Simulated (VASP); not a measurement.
Wanted: the native input for a VASP 6.6.1 run.

```yaml
Task: relaxation of cell and atoms
Functional: PBE
Potentials_or_basis: VASP PAW PBE potentials, release 64 (Ti_sv, Al)
Cutoff: 600 eV
k_mesh: 6 × 6 × 2
Occupations: gaussian, width 0.1 eV
Spin: no spin polarisation
Dipole_correction: no
Further_INCAR_settings: ALGO = Normal; EDIFF = 1e-06; IBRION = 2; EDIFFG = -0.04; NSW = 90; ISIF = 3
```

The structure of TiAl5 lies in POSCAR:

```
TiAl5
1.0
    2.8813866244      0.0000000000      0.0000000000
   -1.4406933122      2.4953540149      0.0000000000
    0.0000000000      0.0000000000     13.8892456798
Ti Al
1 5
Direct
    0.0000000000      0.0000000000      0.0000000000
    0.6666666667      0.3333333333      0.1651904066
    0.0000000000      0.0000000000      0.3294360820
    0.6666666667      0.3333333333      0.5000000000
    0.0000000000      0.0000000000      0.6705639180
    0.6666666667      0.3333333333      0.8348095934
```

The cell was built from a structure type or drawn by symmetry, and may not be a known phase.

One way to write it, as run:

INCAR

```
SYSTEM = TiAl5
PREC = Accurate ; ENCUT = 600
EDIFF = 1E-6 ; ISMEAR = 0
SIGMA = 0.1 ; LREAL = .False.
LASPH = .True. ; NELM = 60
ALGO = Normal ; ISIF = 3
LWAVE = .False. ; LCHARG = .False.
GGA = PE ; IBRION = 2
NSW = 90 ; EDIFFG = -0.04
```

KPOINTS

```
regular mesh
0
Gamma
  6 6 2
  0 0 0
```

Potentials or basis: VASP PAW PBE potentials, release 64 (Ti_sv, Al).

Launch:

```sh
$ cat potpaw_PBE.64/Ti_sv/POTCAR potpaw_PBE.64/Al/POTCAR > POTCAR
$ mpirun -np 1 vasp_std > vasp.out
```

Results of the run:

```yaml
Relaxed_volume: 16.71 Å³/atom
Relaxed_cell: a = 2.874 Å, b = 2.874 Å, c = 14.017 Å, α = 90.00°, β = 90.00°, γ = 120.00°
Space_group_after_relaxing_to_0.1_Å: P-6m2 (No. 187)
Energy_gained_by_relaxing: 1.3 meV/atom
Ionic_steps: 7
Pressure_after_relaxing: -0.2 GPa
Largest_force_after_relaxing: 0.036 eV/Å
```

Caveat: the k points lie up to 0.42 Å⁻¹ apart in the final cell; the highest band isn't always empty, so the run may have too few bands.

Wall time 5.3 min on 1 thread of Intel Xeon 8259CL, with other jobs on the host, peak memory 0.26 GiB.

Follow-up:

The output of the VASP run above holds a warning:

```
Your highest band is occupied at some k-points! Unless you are
performing a calculation for an insulator or semiconductor, without
unoccupied bands, you have included TOO FEW BANDS!! Please increase
the parameter NBANDS in file INCAR to ensure that the highest band
is unoccupied at all k-points. It is always recommended to include
a few unoccupied bands to accelerate the convergence of
molecular-dynamics runs (even for insulators or semiconductors),
since the presence of unoccupied bands improves wavefunction
prediction and helps to suppress 'band-crossings'.
```

With 17 bands the highest one wasn't always empty. A run without an empty band can't tell whether further states should be occupied, and if they should, its results are off.

The run was repeated with this line in the INCAR, all else as before:

```
NBANDS = 24
```

The warning no longer appears.

|  | first run | second run |
| --- | --- | --- |
| relaxed volume per atom (Å³) | 16.71 | 16.68 |
| relaxed length of the first cell vector (Å) | 2.874 | 2.872 |
| relaxed length of the third cell vector (Å) | 14.017 | 14.011 |

Here the values hardly move, which could only be known by checking.

Both runs used VASP 6.6.1, the later one in a build with local bug fixes. The second took 112 s on one core of an Intel Xeon 6975P-C, on a shared host.
